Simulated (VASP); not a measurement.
A run of VASP 6.6.1 is set up as follows.

File POSCAR:

```
GaAs
1.0
    0.0000000000      2.7276556504      2.9191593687
    2.7276556504      0.0000000000      2.9191593687
    2.7276556504      2.7276556504      0.0000000000
Ga As
1 1
Direct
    0.0000000000      0.0000000000      0.0000000000
    0.2500000000      0.2500000000      0.2500000000
```

INCAR.step1

```
ALGO = Normal
EDIFF = 1E-8
ENCUT = 500
GGA = PS
ISMEAR = 0
LASPH = True
LCHARG = False
LREAL = False
LWAVE = True
NELM = 100
PREC = Accurate
SIGMA = 0.01
```

File INCAR.step2:

```
ALGO = Exact
EDIFF = 1E-8
ENCUT = 500
GGA = PS
ISMEAR = 0
ISTART = 1
LASPH = True
LCHARG = False
LOPTICS = True
LREAL = False
LWAVE = True
NBANDS = 107
NELM = 1
PREC = Accurate
SIGMA = 0.01
```

The input INCAR.step3:

```
ALGO = EVGW0
EDIFF = 1E-8
ENCUT = 500
ENCUTGW = 100.0
GGA = PS
ISMEAR = 0
ISTART = 1
LASPH = True
LCHARG = False
LREAL = False
LWAVE = False
NBANDS = 107
NBANDSGW = 17
NELMGW = 1
NOMEGA = 48
PREC = Accurate
PRECFOCK = Fast
SIGMA = 0.01
```

KPOINTS

```
k-points
0
Gamma
  4 4 4
```

Potentials or basis: VASP PAW PBE potentials, release 64 (Ga_d_GW, As_GW).

Launch:

```sh
$ cat potpaw_PBE.64/Ga_d_GW/POTCAR potpaw_PBE.64/As_GW/POTCAR > POTCAR
$ cp INCAR.step1 INCAR
$ mpirun -np 1 vasp_std > vasp.out
$ cp INCAR.step2 INCAR
$ mpirun -np 1 vasp_std > vasp.out
$ cp INCAR.step3 INCAR
$ mpirun -np 1 vasp_std > vasp.out
```

(1) What does it give for the quasiparticle gap?

(2) Predict the least direct quasiparticle gap.

(3) Predict the band gap on the k mesh, mean-field level.

Answers

(1) 1.29 eV.

(2) 1.52 eV.

(3) 0.54 eV, direct.

Caveat: the k points lie up to 0.49 Å⁻¹ apart; screening cutoff and mesh are small and nothing is extrapolated, so the quasiparticle values aren't converged.

The VASP run behind this (2 atoms in its input) needed 7.5 min (wall time) on one MPI rank of AMD EPYC 7R13. The host was shared, so the time is rough.

Refining the calculation:

The output of the VASP run above holds a warning:

```
Automatic setting of frequency mesh for GW failed. Frequency mesh
properly not suitable for determining QP energies. Consider
increasing number of kpoints.
```

The frequency grid, with NOMEGA = 48 and OMEGAMAX left to VASP, is too coarse for a Kohn–Sham gap of 0.54 eV. The warning speaks of k-points, but it appears when OMEGAMAX/NOMEGA is more than about half the Kohn–Sham gap, and a denser frequency grid ends it on the same k mesh.

The run was repeated with these lines in the INCAR, all else as before:

```
NOMEGA = 128
OMEGAMAX = 30
```

The warning no longer appears. A third run, with NOMEGA = 224, tests whether that is enough.

|  | first run | second run | third run |
| --- | --- | --- | --- |
| quasiparticle gap (eV) | 1.29 | 1.30 | 1.28 |
| least direct quasiparticle gap (eV) | 1.52 | 1.52 | 1.50 |

Here the coarse grid did little harm: the three values of the gap lie within 0.02 eV, and those of the direct gap within 0.02 eV. That could only be known by checking. The k mesh, the bands and the response cutoff are unchanged, so this says nothing about their convergence.

All runs used VASP 6.6.1, the later ones in a build with local bug fixes that don't change this comparison. The second took 130 s on one core of an Intel Xeon 6975P-C, on a shared host.
